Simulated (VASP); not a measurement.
# CdS (Fm-3m) in VASP: G0W0 quasiparticle levels with PBE

Aim: the G0W0 quasiparticle levels of CdS with PBE.

All numbers are computed with VASP 6.6.1; they aren't measurements. Logs are shortened: lines on timing, memory, paths and dates and some standing lists are left out, and cuts for length are marked.

### Step 1. The cell of the first run

The structure is cubic, space group Fm-3m (No. 225). The conventional cell has a = 5.454 Å, b = 5.454 Å, c = 5.454 Å, α = 90.00°, β = 90.00°, γ = 90.00°. Within 3.6 Å of Cd (site symmetry m-3m) lie 6 S at 2.73 Å. S (site symmetry m-3m) has 6 Cd at 2.73 Å within 3.6 Å.

### Step 2. G0W0 quasiparticle levels, PBE

Contents of POSCAR:

```
CdS
1.0
    0.0000000000      2.7267765431      2.7267765431
    2.7267765431      0.0000000000      2.7267765431
    2.7267765431      2.7267765431      0.0000000000
Cd S
1 1
Direct
    0.0000000000      0.0000000000      0.0000000000
    0.5000000000      0.5000000000      0.5000000000
```

Contents of INCAR.step1:

```
SYSTEM = CdS
PREC = Accurate ; ENCUT = 500
EDIFF = 1E-8 ; ISMEAR = 0
SIGMA = 0.01 ; LREAL = .FALSE.
LASPH = .TRUE. ; NELM = 80
ALGO = Normal ; LWAVE = .TRUE.
LCHARG = .FALSE. ; GGA = PE
```

Contents of INCAR.step2:

```
SYSTEM = CdS
PREC = Accurate ; ENCUT = 500
EDIFF = 1E-8 ; ISMEAR = 0
SIGMA = 0.01 ; LREAL = .FALSE.
LASPH = .TRUE. ; NELM = 1
ALGO = Exact ; LWAVE = .TRUE.
LCHARG = .FALSE. ; GGA = PE
NBANDS = 69 ; LOPTICS = .TRUE.
ISTART = 1
```

Contents of INCAR.step3:

```
SYSTEM = CdS
PREC = Accurate ; ENCUT = 500
EDIFF = 1E-8 ; ISMEAR = 0
SIGMA = 0.01 ; LREAL = .FALSE.
LASPH = .TRUE. ; ALGO = EVGW0
LWAVE = .FALSE. ; LCHARG = .FALSE.
GGA = PE ; NELMGW = 1
NBANDS = 69 ; ENCUTGW = 80.0
NOMEGA = 96 ; PRECFOCK = Fast
ISTART = 1 ; NBANDSGW = 17
OMEGAMAX = 30
```

Contents of KPOINTS:

```
regular mesh
0
G
  4 4 4
  0 0 0
```

Potentials or basis: VASP PAW PBE potentials, release 64 (Cd_GW, S_GW).

On the command line:

```
$ cat potpaw_PBE.64/Cd_GW/POTCAR potpaw_PBE.64/S_GW/POTCAR > POTCAR
$ cp INCAR.step1 INCAR
$ mpirun -np 1 vasp_std > vasp.out
$ cp INCAR.step2 INCAR
$ mpirun -np 1 vasp_std > vasp.out
$ cp INCAR.step3 INCAR
$ mpirun -np 1 vasp_std > vasp.out
```

OUTCAR:

```text
SYSTEM = CdS
   PREC = Accurate
   ENCUT = 500
   EDIFF = 1E-8
   ISMEAR = 0
   LREAL = .FALSE.
   LASPH = .TRUE.
   GGA = PE
   NELMGW = 1
   ENCUTGW = 80.0
   PRECFOCK = Fast
   ISTART = 1

 ion  position               nearest neighbor table
   1  0.000  0.000  0.000-   2 2.73   2 2.73   2 2.73   2 2.73   2 2.73   2 2.73
   2  0.500  0.500  0.500-   1 2.73   1 2.73   1 2.73   1 2.73   1 2.73   1 2.73

  LATTYP: Found a face centered cubic cell.
 ALAT       =     5.4535530862

  Lattice vectors:

 A1 = (   0.0000000000,   2.7267765431,   2.7267765431)
 A2 = (   2.7267765431,   0.0000000000,   2.7267765431)
 A3 = (   2.7267765431,   2.7267765431,   0.0000000000)

Analysis of symmetry for initial positions (statically):
=====================================================================
 Subroutine PRICEL returns:
 Original cell was already a primitive cell.

 Routine SETGRP: Setting up the symmetry group for a
 face centered cubic supercell.

 Subroutine GETGRP returns: Found 48 space group operations
 (whereof 48 operations were pure point group operations)
 out of a pool of 48 trial point group operations.

The static configuration has the point symmetry O_h .

Analysis of symmetry for dynamics (positions and initial velocities):
=====================================================================
 Subroutine PRICEL returns:
 Original cell was already a primitive cell.

 Routine SETGRP: Setting up the symmetry group for a
 face centered cubic supercell.

 Subroutine GETGRP returns: Found 48 space group operations
 (whereof 48 operations were pure point group operations)
 out of a pool of 48 trial point group operations.

The dynamic configuration has the point symmetry O_h .

 Subroutine INISYM returns: Found 48 space group operations
 (whereof 48 operations are pure point group operations),
 and found     1 'primitive' translations

----------------------------------------------------------------------------------------

                                     Primitive cell

  volume of cell :      40.5489

  direct lattice vectors                    reciprocal lattice vectors
     0.000000000  2.726776543  2.726776543    -0.183366694  0.183366694  0.183366694
     2.726776543  0.000000000  2.726776543     0.183366694 -0.183366694  0.183366694
     2.726776543  2.726776543  0.000000000     0.183366694  0.183366694 -0.183366694

  length of vectors
     3.856244369  3.856244369  3.856244369     0.317600430  0.317600430  0.317600430

  position of ions in fractional coordinates (direct lattice)
     0.000000000  0.000000000  0.000000000
     0.500000000  0.500000000  0.500000000

  ion indices of the primitive-cell ions
   primitive index   ion index
                 1           1
                 2           2

----------------------------------------------------------------------------------------

 KPOINTS: regular mesh

Automatic generation of k-mesh.
 Grid dimensions read from file:
 generate k-points for:    4    4    4

 Generating k-lattice:

  Cartesian coordinates                     Fractional coordinates (reciprocal lattice)
    -0.045841674  0.045841674  0.045841674     0.250000000  0.000000000  0.000000000
     0.045841674 -0.045841674  0.045841674     0.000000000  0.250000000  0.000000000
     0.045841674  0.045841674 -0.045841674     0.000000000  0.000000000  0.250000000

  Length of vectors
     0.079400108  0.079400108  0.079400108

  Shift w.r.t. Gamma in fractional coordinates (k-lattice)
     0.000000000  0.000000000  0.000000000

 Subroutine IBZKPT returns following result:
 ===========================================

 Found      8 irreducible k-points:

 Following reciprocal coordinates:
            Coordinates               Weight
  0.000000  0.000000  0.000000      1.000000
  0.250000  0.000000  0.000000      8.000000
  0.500000  0.000000  0.000000      4.000000
  0.250000  0.250000  0.000000      6.000000
  0.500000  0.250000  0.000000     24.000000
 -0.250000  0.250000  0.000000     12.000000
  0.500000  0.500000  0.000000      3.000000
 -0.250000  0.500000  0.250000      6.000000
   k-points           NKPTS =      8   k-points in BZ     NKDIM =     64   number of bands    NBANDS=     69
   number of dos      NEDOS =    301   number of ions     NIONS =      2
   total plane-waves  NPLWV =  21952
   dimension x,y,z NGX =    28 NGY =   28 NGZ =   28
   dimension x,y,z NGXF=    56 NGYF=   56 NGZF=   56
   ions per type =               1   1
   NGX,Y,Z   is equivalent  to a cutoff of  12.07, 12.07, 12.07 a.u.
   NGXF,Y,Z  is equivalent  to a cutoff of  24.14, 24.14, 24.14 a.u.
 SYSTEM =  CdS
   PREC   = accura    normal or accurate (medium, high low for compatibility)
   ISTART =      1    job   : 0-new  1-cont  2-samecut
   ICHARG =      0    charge: 1-file 2-atom 10-const
   ISPIN  =      1    spin polarized calculation?
   LNONCOLLINEAR =      F non collinear calculations
   LSORBIT =      F    spin-orbit coupling
   LASPH  =      T    aspherical Exc in radial PAW
   ENCUT  =  500.0 eV  36.75 Ry    6.06 a.u.   7.03  7.03  7.03*2*pi/ulx,y,z
   NELM   =     60;   NELMIN=  2; NELMDL=  0     # of ELM steps
   EDIFF  = 0.1E-07   stopping-criterion for ELM
   LREAL  =      F    real-space projection
   EDIFFG = 0.1E-06   stopping-criterion for IOM
   NSW    =      0    number of steps for IOM
   IBRION =     -1    ionic relax: 0-MD 1-quasi-New 2-CG
   NFREE  =      0    steps in history (QN), initial steepest desc. (CG)
   ISIF   =      0    stress and relaxation
   ISYM   =      3    0-nonsym 1-usesym 2-fastsym
   POTIM  = 0.5000    time-step for ionic-motion
   TEBEG  =    0.0;   TEEND  =   0.0 temperature during run
   PSTRESS=    0.0 pullay stress
   NELECT =      18.0000    total number of electrons
   NUPDOWN=      -1.0000    fix difference up-down
   EMIN   =  10.00;   EMAX   =-10.00  energy-range for DOS
   EFERMI =   0.00;   METHOD = LEGACY
   ISMEAR =     0;   SIGMA  =   0.01  broadening in eV -4-tet -1-fermi 0-gaus
   EFERMI_NEDOS =   21; number of points for ismear=-14 and -15
   IALGO  =     38    algorithm
   IMIX   =      4    mixing-type and parameters
     AMIX     =   0.40;   BMIX     =  1.00
     AMIX_MAG =   1.60;   BMIX_MAG =  1.00
  volume/ion in A,a.u.               =      20.27       136.82
  Fermi-wavevector in a.u.,A,eV,Ry     =   1.248838  2.359962 21.219598  1.559596
  Thomas-Fermi vector in A             =   2.382906
   LORBIT       =      0    0 simple, 1 ext, 2 COOP (PROOUT), +10 PAW based schemes
   GGA     = PE    functional components
   LHFCALC =     T    Hartree Fock is set to
   PRECFOCK=fast      Normal, Fast or Accurate (Low or Medium for compatibility)
   ENCUT4O =  -1.0   cutoff for four orbital integrals eV
   NKREDX  =     1    reduce k-point grid by
   NKREDY  =     1    reduce k-point grid by
   NKREDZ  =     1    reduce k-point grid by
   AEXX    =    1.0000 exact exchange contribution
   HFSCREEN=    0.0000 screening length (either q_TF or 0.3 A-1)
   HFSCREENC=   0.0000 screening length for correlation (either q_TF or 0.3 A-1)
   ENCUTFOCK=  -1.0 apply spherical cutoff to Coloumb kernel
   IVDW    =     0    specifies the selected vdW correction
   LEPSILON=     F    determine dielectric tensor
   LRPA    =     F    only Hartree local field effects (RPA)
   LRPAFORCE           =     F    calculate RPA forces
   ENCUTGW             =  80.0    cutoff for response function in eV
   ENCUTGWSOFT         =  64.0    soft cutoff for Coulomb kernel in GW response function in eV
   ENCUTLF             =  -1.0    cutoff for local field effects
   NELMGW              =     1    number of iterations in solving QP/BSE equation
   NELMHF              =     1    number of iterations in the inner HF iteration
   NKREDLFX            =     1    NKREDLFY  =   1   NKREDLFZ  =   1
 non-spin polarized calculation
 Gauss-broadening in eV      SIGMA  =   0.01
  energy-cutoff  :      500.00
  volume of cell :       40.55
 maximum number of plane-waves:      1056
  NGX = 16; NGY = 16; NGZ = 16
   NGX = 13   NGY = 13   NGZ = 13
 maximum number of plane-waves:        70
 NGX is ok and might be reduce to    14

 QP shifts <psi_nk| G(iteration)W_0 |psi_nk>: iteration 1
 for sc-GW calculations column KS-energies equals QP-energies in previous step
 and V_xc(KS)=  KS-energies - (<T + V_ion + V_H > + <T+V_H+V_ion>^1  + <V_x>^1)

 k-point   1 :       0.0000    0.0000    0.0000
  band No.  KS-energies  QP-energies   sigma(KS)   V_xc(KS)     V^pw_x(r,r')   Z            occupation Imag(sigma)

      1      -8.1793      -8.3243     -12.9213     -12.6969     -20.7023       0.6460       2.0000       1.2702
      2      -3.0167      -4.8390     -17.8781     -15.3627     -23.1148       0.7245       2.0000       0.4430
      3      -3.0167      -4.8390     -17.8781     -15.3627     -23.1148       0.7245       2.0000       0.4430
      4      -3.0167      -4.8390     -17.8781     -15.3627     -23.1148       0.7245       2.0000       0.4430
      5      -3.0144      -4.8756     -18.0403     -15.5048     -23.3802       0.7341       2.0000       0.5283
      6      -3.0144      -4.8756     -18.0403     -15.5048     -23.3802       0.7341       2.0000       0.5283
[... 9 lines left out ...]
     16      16.1348      16.5921      -9.6664     -10.2699      -3.7267       0.7577       0.0000      -0.4671
     17      16.1348      16.5921      -9.6664     -10.2699      -3.7267       0.7577       0.0000      -0.4671

 k-point   2 :       0.2500    0.0000    0.0000
  band No.  KS-energies  QP-energies   sigma(KS)   V_xc(KS)     V^pw_x(r,r')   Z            occupation Imag(sigma)

      1      -7.6755      -7.7921     -13.1530     -12.9726     -20.8170       0.6463       2.0000       1.1955
      2      -3.1754      -4.9710     -17.7809     -15.3084     -23.1530       0.7262       2.0000       0.5234
      3      -3.1754      -4.9710     -17.7809     -15.3084     -23.1530       0.7262       2.0000       0.5234
      4      -3.0893      -4.8748     -17.6471     -15.1763     -22.8791       0.7226       2.0000       0.4623
      5      -2.9127      -4.7519     -18.0240     -15.4940     -23.2721       0.7269       2.0000       0.4612
      6      -2.9127      -4.7519     -18.0240     -15.4940     -23.2721       0.7269       2.0000       0.4612
[... 9 lines left out ...]
     16      15.5404      15.7657      -8.8552      -9.1467      -3.2994       0.7728       0.0000      -0.3617
     17      20.3642      20.6086      -8.7149      -9.0301      -2.8201       0.7754       0.0000      -0.5988

 k-point   3 :       0.5000    0.0000    0.0000
  band No.  KS-energies  QP-energies   sigma(KS)   V_xc(KS)     V^pw_x(r,r')   Z            occupation Imag(sigma)
[... 85 lines left out ...]
      1      -7.2628      -7.4862     -13.9993     -13.6590     -21.5623       0.6563       2.0000       1.0787
      2      -3.1782      -4.9722     -17.6184     -15.1263     -22.8428       0.7199       2.0000       0.4496
      3      -2.9023      -4.7737     -18.1606     -15.6163     -23.5099       0.7355       2.0000       0.5298
      4      -2.7389      -4.6018     -18.2055     -15.6635     -23.4462       0.7329       2.0000       0.4575
      5      -2.7389      -4.6018     -18.2055     -15.6635     -23.4462       0.7329       2.0000       0.4575
      6      -2.0247      -3.6219     -18.0217     -15.8781     -23.3276       0.7451       2.0000       0.4858
[... 9 lines left out ...]
     16      19.0861      19.8100     -10.6312     -11.6064      -4.5866       0.7424       0.0000      -0.5493
     17      19.0861      19.8100     -10.6312     -11.6064      -4.5866       0.7424       0.0000      -0.5493

 k-point   8 :      -0.2500    0.5000    0.2500
  band No.  KS-energies  QP-energies   sigma(KS)   V_xc(KS)     V^pw_x(r,r')   Z            occupation Imag(sigma)

      1      -7.1055      -7.2923     -13.9911     -13.7081     -21.5391       0.6601       2.0000       1.0705
      2      -3.1578      -4.9307     -17.7367     -15.2944     -23.1352       0.7259       2.0000       0.5426
      3      -3.0151      -4.8175     -17.7316     -15.2447     -22.9548       0.7247       2.0000       0.4616
      4      -3.0151      -4.8175     -17.7316     -15.2447     -22.9548       0.7247       2.0000       0.4616
      5      -2.7388      -4.6039     -18.2061     -15.6638     -23.4468       0.7336       2.0000       0.4572
      6      -2.2179      -3.8617     -18.0347     -15.8250     -23.3670       0.7439       2.0000       0.4957
[... 9 lines left out ...]
     16      19.0595      19.7843     -10.6046     -11.5714      -4.5657       0.7496       0.0000      -0.5529
     17      20.4680      21.1911     -10.7750     -11.7266      -4.7181       0.7599       0.0000      -0.7604
```

Wall time 2.9 min (1 thread of Intel Xeon Platinum 8375C at 2.90GHz (Ice Lake), shared host); peak memory 0.38 GiB.

What came out:

```
Quasiparticle gap                                   : 0.80 eV
Least direct quasiparticle gap                      : 2.34 eV
Band gap of the starting levels on the mesh         : 0.21 eV
Least direct gap of the starting levels on the mesh : 1.72 eV
```

Caveat: the k points lie up to 0.50 Å⁻¹ apart; screening cutoff and mesh are small and nothing is extrapolated, so the quasiparticle values aren't converged; the structure was generated, so it needn't be the stable form of CdS.

Refining the calculation:

There is a warning in the output of the VASP run above:

```
Automatic setting of frequency mesh for GW failed. Frequency mesh
properly not suitable for determining QP energies. Consider
increasing number of kpoints.
```

The frequency grid, with NOMEGA = 96 and OMEGAMAX = 30, is too coarse for a Kohn–Sham gap of 0.21 eV. The warning speaks of k-points, but it appears when OMEGAMAX/NOMEGA is more than about half the Kohn–Sham gap, and a denser frequency grid ends it on the same k mesh.

The run was repeated with this line in the INCAR, and nothing else changed:

```
NOMEGA = 320
```

The warning no longer appears. A third run, with NOMEGA = 480, tests whether that is enough.

|  | first run | second run | third run |
| --- | --- | --- | --- |
| quasiparticle gap (eV) | 0.80 | 0.85 | 0.82 |
| least direct quasiparticle gap (eV) | 2.34 | 2.40 | 2.36 |

Here the coarse grid did little harm: the three values of the gap lie within 0.05 eV, and those of the direct gap within 0.06 eV. That could only be known by checking. The k mesh, the bands and the response cutoff are unchanged, so this says nothing about their convergence.

All runs used VASP 6.6.1, the later ones in a build with local bug fixes that don't change this comparison. The second took 73 s on one core of an Intel Xeon 6975P-C, on a shared host.
